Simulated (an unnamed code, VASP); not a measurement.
# Cross-check of TaO2 between VASP and the unnamed code

One calculation is typed for both programs; each brings its own data sets. How far apart do they land? The cell is taken from a series of runs on this material, whose earlier steps may have relaxed, scaled, displaced or heated it; both programs get it as it stands.

Program: the unnamed code. Level of theory: plane waves, with VASP 6.6.1 beside it; PBE. Results are calculated unless marked as measured.

### 1. Set-up

The cell holds 3 atoms: 1 Ta and 2 O. Cell: a = 2.976 Å, b = 2.976 Å, c = 28.700 Å, α = 90.0°, β = 90.0°, γ = 120.0°. Vacuum lies along c.

As a file:

```xyz
3
Lattice="2.9759 0.0000 0.0000 -1.4880 2.5772 0.0000 0.0000 0.0000 28.7000" Properties=species:S:1:pos:R:3
Ta    0.0000    1.7182   10.0000
O     1.4880    0.8591   11.1811
O     1.4880    0.8591    8.8189
```

### 2. VASP: zone-centre phonons, PBE

Second derivatives magnify differences that forces hide, and they need a tight electronic threshold.

Lines of VASP's logs that name or quote its potential files are left out.

Contents of INCAR:

```
SYSTEM = TaO2
PREC = Accurate
ENCUT = 600
EDIFF = 1E-08
NELM = 120
ISMEAR = 1
SIGMA = 0.15
LREAL = .FALSE.
ALGO = Normal
GGA = PE
NBANDS = 17
LASPH = .TRUE.
LORBIT = 11
LWAVE = .FALSE.
LCHARG = .FALSE.
ISIF = 2
LDIPOL = .TRUE.
IDIPOL = 3
DIPOL = 0.5 0.5 0.348
LVHAR = .TRUE.
IBRION = 8
GGA_COMPAT = .FALSE.
NELMDL = -8
KPAR = 2
```

Contents of POSCAR:

```
TaO2
1.0
    2.9759263965      0.0000000000      0.0000000000
   -1.4879631983      2.5772278592      0.0000000000
    0.0000000000      0.0000000000     28.7000000000
Ta O
1 2
Direct
    0.3333333333      0.6666666667      0.3484320557
    0.6666666666      0.3333333334      0.3895865117
    0.6666666666      0.3333333334      0.3072775997
```

Contents of KPOINTS:

```
Automatic mesh
0
Gamma
18 18 1
0 0 0
```

PAW data sets: Ta_pv and O (PBE family, release 64).

Run with:

```sh
> mpirun -np 2 vasp_std
```

Numbers of over 12 decimals in the logs are rounded to 6 here.

Log:

```text
[banner, memory and clock lines left out]
running    2 mpi-ranks, on    1 nodes
 distrk:  each k-point on    1 cores,    2 groups
 distr:  one band on    1 cores,    1 groups

 POSCAR found type information on POSCAR TaO
 POSCAR found :  2 types and       3 ions
 LDA part: xc-table for (Slater+PW92), standard interpolation
 POSCAR, INCAR and KPOINTS ok, starting setup
 FFT: planning ... GRIDC
 FFT: planning ... GRID_SOFT
 FFT: planning ... GRID
 WAVECAR not read
 entering main loop
       N       E                     dE             d eps       ncg     rms          rms(c)
DAV:   1     0.180161883461E+03    0.18016E+03   -0.11429E+04  1554   0.111E+03
DAV:   2    -0.106923147089E+02   -0.19085E+03   -0.18586E+03  1737   0.248E+02
DAV:   3    -0.330841113942E+02   -0.22392E+02   -0.22247E+02  1668   0.916E+01
DAV:   4    -0.334215019019E+02   -0.33739E+00   -0.33603E+00  1760   0.125E+01
DAV:   5    -0.334244157290E+02   -0.29138E-02   -0.29113E-02  1709   0.116E+00
DAV:   6    -0.334244747633E+02   -0.59034E-04   -0.58882E-04  1747   0.153E-01
DAV:   7    -0.334244764765E+02   -0.17131E-05   -0.17068E-05  1779   0.239E-02
DAV:   8    -0.334244765363E+02   -0.59775E-07   -0.59910E-07  1748   0.436E-03    0.271E+01
DAV:   9    -0.289906084700E+02    0.44339E+01   -0.25506E+01  1425   0.405E+01    0.112E+01
DAV:  10    -0.287398402933E+02    0.25077E+00   -0.31433E+00  1374   0.135E+01    0.775E+00
DAV:  11    -0.286430711920E+02    0.96769E-01   -0.49879E-01  1491   0.650E+00    0.144E+00
DAV:  12    -0.286372278015E+02    0.58434E-02   -0.27438E-02  1381   0.161E+00    0.244E-01
DAV:  13    -0.286370700342E+02    0.15777E-03   -0.17328E-03  1785   0.369E-01    0.940E-02
DAV:  14    -0.286370516940E+02    0.18340E-04   -0.15899E-04  1579   0.101E-01    0.313E-02
[...]
DAV:  21    -0.286372754769E+02   -0.52091E-05   -0.13415E-07  1615   0.132E-03    0.312E-04
DAV:  22    -0.286372801274E+02   -0.46505E-05   -0.17793E-07  1586   0.129E-03    0.140E-04
DAV:  23    -0.286372811969E+02   -0.10695E-05   -0.97471E-09  1455   0.334E-04    0.972E-05
DAV:  24    -0.286372824629E+02   -0.12660E-05   -0.33404E-08  1386   0.517E-04    0.927E-05
DAV:  25    -0.286372825924E+02   -0.12959E-06   -0.69720E-10  1240   0.187E-04    0.506E-05
DAV:  26    -0.286372826545E+02   -0.62064E-07   -0.13115E-10   936   0.104E-04    0.159E-05
DAV:  27    -0.286372826740E+02   -0.19440E-07    0.46863E-11   867   0.522E-05    0.121E-05
DAV:  28    -0.286372826812E+02   -0.72032E-08    0.11323E-10   824   0.328E-05
   1 F= -.28637283E+02 E0= -.28635458E+02  d E =-.547397E-02
 Linear response reoptimize wavefunctions to high precision
DAV:   1    -0.286372826853E+02   -0.41105E-08    0.11100E-10  1016   0.217E-05
DAV:   2    -0.286372826853E+02   -0.54570E-11    0.11576E-10   754   0.384E-06
 Linear response DOF=           4
 Linear response progress:
  Degree of freedom:   1/  4
       N       E                     dE             d eps       ncg     rms          rms(c)
RMM:   1    -0.137986258763E+00   -0.13799E+00    0.10735E+01  6004   0.237E+01
RMM:   2    -0.163711265551E+00   -0.25725E-01   -0.28707E-02  8259   0.142E+00    0.293E-01
RMM:   3    -0.162786712582E+00    0.92455E-03   -0.31096E-03  9769   0.372E-01    0.168E-01
RMM:   4    -0.162128036555E+00    0.65868E-03   -0.53981E-04 10092   0.165E-01    0.286E-02
RMM:   5    -0.162108106642E+00    0.19930E-04   -0.38521E-05 10813   0.395E-02    0.117E-02
RMM:   6    -0.162101958669E+00    0.61480E-05   -0.30327E-05 10554   0.153E-02    0.410E-03
RMM:   7    -0.162093491716E+00    0.84670E-05   -0.32425E-05 10799   0.547E-03    0.134E-03
RMM:   8    -0.162093822673E+00   -0.33096E-06   -0.19468E-05 11615   0.222E-03    0.271E-04
RMM:   9    -0.162096251943E+00   -0.24293E-05   -0.11258E-05 11183   0.705E-04    0.613E-05
RMM:  10    -0.162096728757E+00   -0.47681E-06   -0.54686E-06 11942   0.272E-04    0.237E-05
RMM:  11    -0.162096763102E+00   -0.34345E-07   -0.29039E-06 11840   0.128E-04    0.134E-05
RMM:  12    -0.162096790577E+00   -0.27475E-07   -0.15650E-06 11494   0.712E-05    0.328E-06
RMM:  13    -0.162096791655E+00   -0.10781E-08   -0.89676E-07 11489   0.420E-05    0.445E-06
RMM:  14    -0.162096807601E+00   -0.15946E-07   -0.50180E-07 10582   0.279E-05    0.886E-07
RMM:  15    -0.162096802837E+00    0.47635E-08   -0.26352E-07  8234   0.193E-05    0.223E-06
RMM:  16    -0.162096811483E+00   -0.86457E-08   -0.15550E-07  8408   0.148E-05    0.318E-07
RMM:  17    -0.162096809105E+00    0.23784E-08   -0.89063E-08  6737   0.117E-05    0.110E-06
 first order change of Fermi-energy  -0.52367E-04
 force on displaced ion       1 direction 1 :  14.181   0.003   0.000
 Linear response progress:
  Degree of freedom:   2/  4
       N       E                     dE             d eps       ncg     rms          rms(c)
RMM:   1    -0.259116168768E+00   -0.25912E+00    0.83866E+00  1620   0.211E+01
RMM:   2    -0.283620063884E+00   -0.24504E-01   -0.35144E-02  1978   0.158E+00    0.476E-01
RMM:   3    -0.273312350120E+00    0.10308E-01   -0.45402E-02  1985   0.115E+00    0.664E-01
RMM:   4    -0.266048636736E+00    0.72637E-02   -0.88679E-03  1960   0.599E-01    0.229E-01
RMM:   5    -0.263995778838E+00    0.20529E-02   -0.72411E-03  2076   0.475E-01    0.523E-02
RMM:   6    -0.264045280323E+00   -0.49501E-04   -0.71540E-04  2255   0.116E-01    0.323E-02
RMM:   7    -0.264240295603E+00   -0.19502E-03   -0.33336E-04  2117   0.807E-02    0.124E-02
RMM:   8    -0.264435328964E+00   -0.19503E-03   -0.59481E-05  2092   0.284E-02    0.463E-03
RMM:   9    -0.264548888392E+00   -0.11356E-03   -0.20600E-05  2131   0.148E-02    0.460E-03
RMM:  10    -0.264694970224E+00   -0.14608E-03   -0.34823E-05  2261   0.159E-02    0.107E-03
RMM:  11    -0.264707864055E+00   -0.12894E-04   -0.66350E-06  2281   0.504E-03    0.847E-04
RMM:  12    -0.264715764603E+00   -0.79005E-05   -0.35654E-06  2312   0.313E-03    0.463E-04
RMM:  13    -0.264714409621E+00    0.13550E-05    0.12882E-07  2331   0.204E-03    0.284E-04
RMM:  14    -0.264705070141E+00    0.93395E-05   -0.47037E-07  2258   0.998E-04    0.130E-04
[...]
RMM:  19    -0.264683888605E+00    0.59170E-06   -0.41422E-08  2327   0.112E-04    0.367E-06
RMM:  20    -0.264683870549E+00    0.18056E-07    0.24764E-08  2281   0.339E-05    0.176E-06
RMM:  21    -0.264683916573E+00   -0.46024E-07   -0.39842E-08  2156   0.227E-05    0.664E-07
RMM:  22    -0.264683985865E+00   -0.69292E-07   -0.40426E-09  2141   0.131E-05    0.487E-07
RMM:  23    -0.264684059763E+00   -0.73898E-07   -0.10528E-08  1997   0.107E-05    0.682E-07
RMM:  24    -0.264684135151E+00   -0.75389E-07   -0.12431E-08  2036   0.104E-05    0.218E-07
RMM:  25    -0.264684148865E+00   -0.13713E-07   -0.11283E-08  1848   0.846E-06    0.155E-07
RMM:  26    -0.264684148958E+00   -0.93530E-10   -0.66955E-09  1551   0.806E-06    0.839E-08
 first order change of Fermi-energy   0.11015E+00
 force on displaced ion       1 direction 3 :   0.000  -0.000 -45.580
 Linear response progress:
  Degree of freedom:   3/  4
       N       E                     dE             d eps       ncg     rms          rms(c)
RMM:   1    -0.358964129185E+00   -0.35896E+00    0.30487E-01 12862   0.401E+00
RMM:   2    -0.353483629172E+00    0.54805E-02   -0.10047E-02  9121   0.741E-01    0.248E-01
RMM:   3    -0.355025192834E+00   -0.15416E-02   -0.11975E-03  8874   0.216E-01    0.138E-01
RMM:   4    -0.357319827111E+00   -0.22946E-02   -0.54273E-04  8569   0.164E-01    0.255E-02
RMM:   5    -0.357311009002E+00    0.88181E-05   -0.46254E-05 10047   0.366E-02    0.569E-03
RMM:   6    -0.357256254629E+00    0.54754E-04   -0.53543E-06 10418   0.108E-02    0.442E-03
RMM:   7    -0.357256181579E+00    0.73050E-07    0.33707E-07 10542   0.346E-03    0.155E-03
RMM:   8    -0.357268469476E+00   -0.12288E-04   -0.23006E-07 10702   0.159E-03    0.523E-04
RMM:   9    -0.357268911063E+00   -0.44159E-06    0.36742E-08 10492   0.631E-04    0.328E-04
RMM:  10    -0.357269217503E+00   -0.30644E-06   -0.56832E-08 10791   0.248E-04    0.579E-05
RMM:  11    -0.357269206509E+00    0.10994E-07   -0.54566E-08 10444   0.831E-05    0.130E-05
RMM:  12    -0.357269302200E+00   -0.95691E-07   -0.45802E-08 10920   0.356E-05    0.561E-06
RMM:  13    -0.357269318964E+00   -0.16764E-07   -0.60960E-09 11270   0.209E-05    0.156E-06
RMM:  14    -0.357269306811E+00    0.12153E-07    0.18717E-09 10434   0.156E-05    0.109E-06
RMM:  15    -0.357269308835E+00   -0.20234E-08   -0.44344E-09  8727   0.144E-05    0.196E-07
 first order change of Fermi-energy  -0.26369E-04
 force on displaced ion       2 direction 1 :  -0.032   0.002   0.001
 Linear response progress:
  Degree of freedom:   4/  4
       N       E                     dE             d eps       ncg     rms          rms(c)
RMM:   1    -0.432516014852E+00   -0.43252E+00    0.16503E-01  3017   0.432E+00
RMM:   2    -0.393187882030E+00    0.39328E-01   -0.16447E-02  2216   0.937E-01    0.492E-01
RMM:   3    -0.393417261174E+00   -0.22938E-03   -0.10982E-02  2071   0.570E-01    0.336E-01
RMM:   4    -0.392367419826E+00    0.10498E-02   -0.27887E-03  2080   0.310E-01    0.177E-01
RMM:   5    -0.393280609222E+00   -0.91319E-03   -0.41693E-04  2114   0.124E-01    0.282E-02
RMM:   6    -0.393252864306E+00    0.27745E-04   -0.44909E-05  2297   0.399E-02    0.137E-02
RMM:   7    -0.393178978224E+00    0.73886E-04   -0.12611E-05  2041   0.223E-02    0.338E-03
RMM:   8    -0.393185634494E+00   -0.66563E-05   -0.18041E-06  2220   0.795E-03    0.176E-03
RMM:   9    -0.393217733347E+00   -0.32099E-04   -0.12945E-06  2244   0.462E-03    0.101E-03
RMM:  10    -0.393231521842E+00   -0.13788E-04   -0.84243E-07  2283   0.278E-03    0.520E-04
RMM:  11    -0.393241131718E+00   -0.96099E-05   -0.83806E-07  2343   0.275E-03    0.283E-04
RMM:  12    -0.393241293062E+00   -0.16134E-06   -0.13815E-07  2284   0.979E-04    0.138E-04
RMM:  13    -0.393237760598E+00    0.35325E-05   -0.13274E-07  2334   0.811E-04    0.965E-05
RMM:  14    -0.393233492482E+00    0.42681E-05   -0.68934E-08  2305   0.450E-04    0.441E-05
RMM:  15    -0.393231087308E+00    0.24052E-05   -0.17535E-08  2359   0.193E-04    0.213E-05
RMM:  16    -0.393229588491E+00    0.14988E-05    0.53421E-09  2362   0.130E-04    0.194E-05
RMM:  17    -0.393228504150E+00    0.10843E-05   -0.95743E-10  2371   0.131E-04    0.528E-06
RMM:  18    -0.393228268018E+00    0.23613E-06   -0.13893E-08  2318   0.498E-05    0.333E-06
RMM:  19    -0.393228151969E+00    0.11605E-06    0.86490E-09  2312   0.576E-05    0.197E-06
RMM:  20    -0.393228173244E+00   -0.21275E-07    0.53249E-09  2161   0.276E-05    0.106E-06
RMM:  21    -0.393228232742E+00   -0.59498E-07   -0.28059E-10  2212   0.282E-05    0.651E-07
RMM:  22    -0.393228259665E+00   -0.26923E-07   -0.45224E-09  2126   0.184E-05    0.324E-07
RMM:  23    -0.393228282737E+00   -0.23072E-07   -0.17996E-09  2119   0.170E-05    0.209E-07
RMM:  24    -0.393228290448E+00   -0.77108E-08   -0.72022E-09  2000   0.159E-05    0.799E-08
 first order change of Fermi-energy  -0.23393E+01
 force on displaced ion       2 direction 3 :   0.000  -0.000 -20.324
 Linear response finished
```

From OUTCAR (step 2):

```text
ion  position               nearest neighbor table
   1  0.333  0.667  0.348-   2 2.08   3 2.08   2 2.08   3 2.08   2 2.08   3 2.08
   2  0.667  0.333  0.390-   1 2.08   1 2.08   1 2.08
   3  0.667  0.333  0.307-   1 2.08   1 2.08   1 2.08

  LATTYP: Found a hexagonal cell.
 ALAT       =     2.9759263965
 C/A-ratio  =     9.6440557245

 Subroutine GETGRP returns: Found 12 space group operations
 (whereof  6 operations were pure point group operations)

The static configuration has the point symmetry C_3v.
 The point group associated with its full space group is D_3h.

 Found     37 irreducible k-points:

   k-points           NKPTS =     37   k-points in BZ     NKDIM =     37   number of bands    NBANDS=     17

   dimension x,y,z NGX =    24 NGY =   24 NGZ =  240
   dimension x,y,z NGXF=    48 NGYF=   48 NGZF=  480

   ENCUT  =  600.0 eV  44.10 Ry    6.64 a.u.   5.94  5.94 57.32*2*pi/ulx,y,z

   NELECT =      23.0000    total number of electrons

 k-points in reciprocal lattice and weights: Automatic mesh
   0.00000000  0.00000000  0.00000000       0.003
   0.05555556 -0.00000000  0.00000000       0.019
   0.11111111 -0.00000000  0.00000000       0.019
   0.16666667  0.00000000  0.00000000       0.019
   0.22222222 -0.00000000  0.00000000       0.019
   0.27777778 -0.00000000  0.00000000       0.019
   0.33333333 -0.00000000  0.00000000       0.019
   0.38888889 -0.00000000  0.00000000       0.019
   0.44444444 -0.00000000  0.00000000       0.019
[...]
0.33333333  0.27777778  0.00000000       0.037
   0.33333333  0.33333333  0.00000000       0.006

 dipolmoment           0.000000      0.000000      0.000000 electrons x Angstroem

 average (electrostatic) potential at core
       1 -48.4775       2 -80.7442       3 -80.7442

  Total        0.1873346      0.1873346      0.1097950     -0.0000000      0.0000000     -0.0000000
  in kB        1.3635518      1.3635518      0.7991644     -0.0000000      0.0000000     -0.0000000
  external PRESSURE =       1.1754227 kB  Pullay stress =       0.0000000 kB

  energy-cutoff  :      600.00
  volume of cell :      220.12
      direct lattice vectors                 reciprocal lattice vectors
     2.975926396  0.000000000  0.000000000     0.336029816  0.194006905  0.000000000
    -1.487963198  2.577227859  0.000000000     0.000000000  0.388013810  0.000000000
     0.000000000  0.000000000 28.700000000     0.000000000  0.000000000  0.034843206

 POSITION                                       TOTAL-FORCE (eV/Angst)
 -----------------------------------------------------------------------------------
     -0.00000      1.71815     10.00000        -0.000000     -0.000000      0.000000
      1.48796      0.85908     11.18113        -0.000000      0.000000      0.082841
      1.48796      0.85908      8.81887         0.000000      0.000000     -0.082841
 -----------------------------------------------------------------------------------
    total drift:                                0.000001     -0.000000      0.000035

 Eigenvectors and eigenvalues of the dynamical matrix
 ----------------------------------------------------

   1 f  =   20.271662 THz   127.370606 2PiTHz  676.189845 cm-1    83.836818 meV
             X         Y         Z           dx          dy          dz
     -0.000000  1.718152 10.000000     0.000000   -0.000000   -0.000000
      1.487963  0.859076 11.181133    -0.000000    0.000000   -0.707107
      1.487963  0.859076  8.818867     0.000000   -0.000000    0.707107

   2 f  =   16.571076 THz   104.119140 2PiTHz  552.751589 cm-1    68.532432 meV
             X         Y         Z           dx          dy          dz
     -0.000000  1.718152 10.000000     0.000000   -0.000000    0.482472
      1.487963  0.859076 11.181133    -0.000000    0.000000   -0.619363
      1.487963  0.859076  8.818867     0.000000   -0.000000   -0.619363

   3 f  =   10.484733 THz    65.877521 2PiTHz  349.733050 cm-1    43.361352 meV
             X         Y         Z           dx          dy          dz
     -0.000000  1.718152 10.000000     0.000000    0.000000    0.000000
      1.487963  0.859076 11.181133    -0.312940    0.634089   -0.000000
      1.487963  0.859076  8.818867     0.312940   -0.634089    0.000000

   4 f  =   10.484733 THz    65.877521 2PiTHz  349.733050 cm-1    43.361352 meV
             X         Y         Z           dx          dy          dz
     -0.000000  1.718152 10.000000     0.000000   -0.000000   -0.000000
      1.487963  0.859076 11.181133     0.634089    0.312940   -0.000000
      1.487963  0.859076  8.818867    -0.634089   -0.312940   -0.000000

   5 f  =    0.011954 THz     0.075108 2PiTHz    0.398737 cm-1     0.049437 meV
             X         Y         Z           dx          dy          dz
     -0.000000  1.718152 10.000000    -0.893756   -0.227340   -0.000000
      1.487963  0.859076 11.181133    -0.264982   -0.067402   -0.000000
      1.487963  0.859076  8.818867    -0.264982   -0.067402   -0.000000

   6 f  =    0.011954 THz     0.075108 2PiTHz    0.398737 cm-1     0.049437 meV
             X         Y         Z           dx          dy          dz
     -0.000000  1.718152 10.000000     0.227340   -0.893756    0.000000
      1.487963  0.859076 11.181133     0.067402   -0.264982    0.000000
      1.487963  0.859076  8.818867     0.067402   -0.264982    0.000000

   7 f/i=    1.753012 THz    11.014497 2PiTHz   58.474175 cm-1     7.249871 meV
             X         Y         Z           dx          dy          dz
     -0.000000  1.718152 10.000000     0.000000   -0.000000   -0.875911
      1.487963  0.859076 11.181133     0.000000   -0.000000   -0.341159
      1.487963  0.859076  8.818867     0.000000   -0.000000   -0.341159

   8 f/i=   11.318397 THz    71.115587 2PiTHz  377.541091 cm-1    46.809108 meV
             X         Y         Z           dx          dy          dz
     -0.000000  1.718152 10.000000    -0.346748   -0.171124    0.000000
      1.487963  0.859076 11.181133     0.584770    0.288591    0.000000
      1.487963  0.859076  8.818867     0.584770    0.288591   -0.000000

   9 f/i=   11.318397 THz    71.115587 2PiTHz  377.541091 cm-1    46.809108 meV
             X         Y         Z           dx          dy          dz
     -0.000000  1.718152 10.000000    -0.171124    0.346748   -0.000000
      1.487963  0.859076 11.181133     0.288591   -0.584770   -0.000000
      1.487963  0.859076  8.818867     0.288591   -0.584770   -0.000000

 ELASTIC MODULI CONTR FROM IONIC RELAXATION (kBar)
 Direction    XX          YY          ZZ          XY          YZ          ZX
 --------------------------------------------------------------------------------
 XX         -64.9746    -64.9746   -190.4611      0.0000      0.0000     -0.0000
 YY         -64.9746    -64.9746   -190.4611      0.0000      0.0000     -0.0000
 ZZ        -190.4611   -190.4611   -558.3018      0.0000      0.0000     -0.0000
 XY           0.0000      0.0000      0.0000     -0.0000     -0.0000      0.0000
 YZ           0.0000      0.0000      0.0000     -0.0000   -124.0460      0.0000
 ZX          -0.0000     -0.0000     -0.0000      0.0000      0.0000   -163.1557
 --------------------------------------------------------------------------------

 vacuum level on the upper side and lower side of the slab         1.739         1.739
```

This run has no spin polarisation. Its electron count is odd, so without a moment it is a metal by construction. Energies printed during the response cycles are not total energies of the cell.

### Going back: the dipole correction in a response run

The input of VASP's phonon run in step 2 combines linear response (IBRION = 8) with the dipole correction (LDIPOL). VASP doesn't warn of that, but in this version the combination can spoil the modes that move atoms along the normal. The modes show it: a free slab can be moved in any direction at no cost, so three of them must be zero, yet only two lie within 10 cm⁻¹ of zero.

The rerun leaves the dipole correction out. Changes to INCAR:

```diff
-LDIPOL = .TRUE.
-IDIPOL = 3
-DIPOL = 0.5 0.5 0.348
-LVHAR = .TRUE.
-KPAR = 2
+KPAR = 16
```

KPAR shares the k points among the ranks. The runs of the test:

| run | LDIPOL |
| --- | --- |
| first run | on |
| rerun | off |
| finite displacements | on |

The modes in cm⁻¹, with imaginary ones negative and each column sorted, so that a row need not be the same vibration throughout:

| no. | first run | rerun | finite displacements |
| --- | --- | --- | --- |
| 1 | -377.5 | -377.5 | -371.3 |
| 2 | -377.5 | -377.5 | -371.3 |
| 3 | -58.5 | -0.1 | -0.1 |
| 4 | 0.4 | 0.4 | 4.7 |
| 5 | 0.4 | 0.4 | 4.7 |
| 6 | 349.7 | 349.7 | 349.4 |
| 7 | 349.7 | 349.7 | 349.4 |
| 8 | 552.8 | 604.4 | 606.9 |
| 9 | 676.2 | 675.4 | 675.5 |

Finite displacements (IBRION = 6) are an independent check, and do work with the dipole correction. Row by row, the rerun and that check differ by at most 6.3 cm⁻¹. Differences are taken before rounding. The first run was on 2 MPI ranks of AMD EPYC 7R43 (Zen 3), shared host. The new runs used another build of VASP 6.6.1, on 16 MPI ranks of AMD EPYC (Zen 3) in a virtual machine, shared host.

Row by row, the first run and the rerun differ most at no. 3 (-58.5 against -0.1 cm⁻¹) and no. 8 (552.8 against 604.4 cm⁻¹). The new values replace the first ones. The other numbers above are still those of the first settings.

(Continued in part 2 of 2.)

[Lines on the potential files, build, host, timing and source positions are cut from VASP's logs without a mark.]

[Logs are printed without paths, hosts, clocks, repeated set-up lines and the standing remarks that a program may print on its own settings, such as how far it seeks lower states.]

[Hosts, paths, dates, database ids (printed as entryN), source tags and the programs' standing remarks are cut or masked in the printed files.]

[VASP runs that did not converge can be left out without a line of their own.]
